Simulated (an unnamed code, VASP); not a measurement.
**One calculation of Si3Ge, two programs**

File INCAR:

```
  ALGO = Normal
  EDIFF = 1E-7
  EDIFFG = -0.04
  ENCUT = 500
  GGA = PE
  GGA_COMPAT = False
  IBRION = 2
  ISIF = 3
  ISMEAR = 0
  LASPH = True
  LCHARG = False
  LREAL = False
  LWAVE = False
  NELM = 120
  NELMIN = 4
  NSW = 90
  PREC = Accurate
  SIGMA = 0.1
```

File KPOINTS:

```
k-points
0
Gamma
  6 6 2
```

File POSCAR:

```
Si3Ge
1.0
    2.8698749200      0.0000000000      0.0000000000
   -1.4349374600      2.4853845900      0.0000000000
    0.0000000000      0.0000000000      9.0950236900
Si Ge
3 1
Direct
    0.3333333300      0.6666666700      0.7500000000
    0.3333333300      0.6666666700      0.2500000000
    0.6666666700      0.3333333300      0.5000000000
    0.6666666700      0.3333333300      0.0000000000
```

Input for the unnamed code:

```yaml
crystal:
  lattice:
    - [2.86987492, 0.0, 0.0]
    - [-1.43493746, 2.48538459, 0.0]
    - [0.0, 0.0, 9.09502369]
  atoms:
    - { symbol: Si, position: [0.33333333, 0.66666667, 0.75] }
    - { symbol: Si, position: [0.33333333, 0.66666667, 0.25] }
    - { symbol: Si, position: [0.66666667, 0.33333333, 0.5] }
    - { symbol: Ge, position: [0.66666667, 0.33333333, 0.0] }
basis:
  ecutwfc: 420
kpoints:
  mp_grid: { grid: [6, 6, 2] }
hamiltonian:
  xc: pbe
scf:
  occupations: { method: gaussian, width: 0.1 }
  lower_state_search: "off"
output:
  forces: true
  stress: true
  eigenvalues: true
relax:
  adjacent_minimum: "off"
  f_tol: 0.04
  max_steps: 70
  cell: { stress_tol: 0.4 }
```

Alike in both runs: task relaxation of cell and atoms; functional PBE; k mesh 6 × 6 × 2; occupations gaussian, width 0.1 eV; no spin polarisation.

```csv
,VASP,unnamed code
version,VASP 6.6.1,unnamed code
potentials or method,"VASP PAW PBE potentials, release 64 (Si, Ge_d)","scalar-relativistic, plane waves, PAW"
plane-wave cutoff (eV),500,420
valence electrons in the cell,26,26
```

VASP gave:

| Quantity | Value |
| --- | --- |
| gap on the k mesh at the Fermi level, each at its own relaxed structure (eV) | none |
| relaxed volume (Å³/atom) | 15.84 |
| relaxed length of the cell vector where the two differ most in proportion (Å) | 9.161 |

**Question.** Estimate the unnamed code's values.

**Answer.** gap on the k mesh at the Fermi level, each at its own relaxed structure (eV): none; relaxed volume (Å³/atom): 15.89; relaxed length of the cell vector where the two differ most in proportion (Å): 9.182.

A gap of «none» marks a metal or a gap that the smearing closes.

The k mesh is coarse, so the values compare programs but aren't converged. Noted on VASP's run: too few bands were computed for a metal, which may touch its energy and stress.

Cost of the runs:

- unnamed code: 17 s of wall time on 1 thread of an Intel Xeon at 2.7 GHz, started by `dft run input.yaml --threads 1 --pin off --max-ram 2560MiB --backend cpu --events-out ev --progress --plain --runs-dir out`.

Each run was timed once on a shared host, so it is rough. The unnamed code's time covers its whole relaxation, of 6 steps. The unnamed code was a development build.

Follow-up:

The output of the VASP run above holds a warning:

```
Your highest band is occupied at some k-points! Unless you are
performing a calculation for an insulator or semiconductor, without
unoccupied bands, you have included TOO FEW BANDS!! Please increase
the parameter NBANDS in file INCAR to ensure that the highest band
is unoccupied at all k-points. It is always recommended to include
a few unoccupied bands to accelerate the convergence of
molecular-dynamics runs (even for insulators or semiconductors),
since the presence of unoccupied bands improves wavefunction
prediction and helps to suppress 'band-crossings'.
```

With 17 bands the highest one wasn't always empty. A run without an empty band can't tell whether further states should be occupied, and if they should, its results are off.

So the calculation was run again with this line in the INCAR, and nothing else changed:

```
NBANDS = 24
```

The warning no longer appears.

|  | first run | second run |
| --- | --- | --- |
| relaxed volume per atom (Å³) | 15.84 | 15.84 |
| relaxed length of the third cell vector (Å) | 9.161 | 9.160 |

Here the values hardly move, which could only be known by checking.

Both runs used VASP 6.6.1, the later one in a build with local bug fixes.
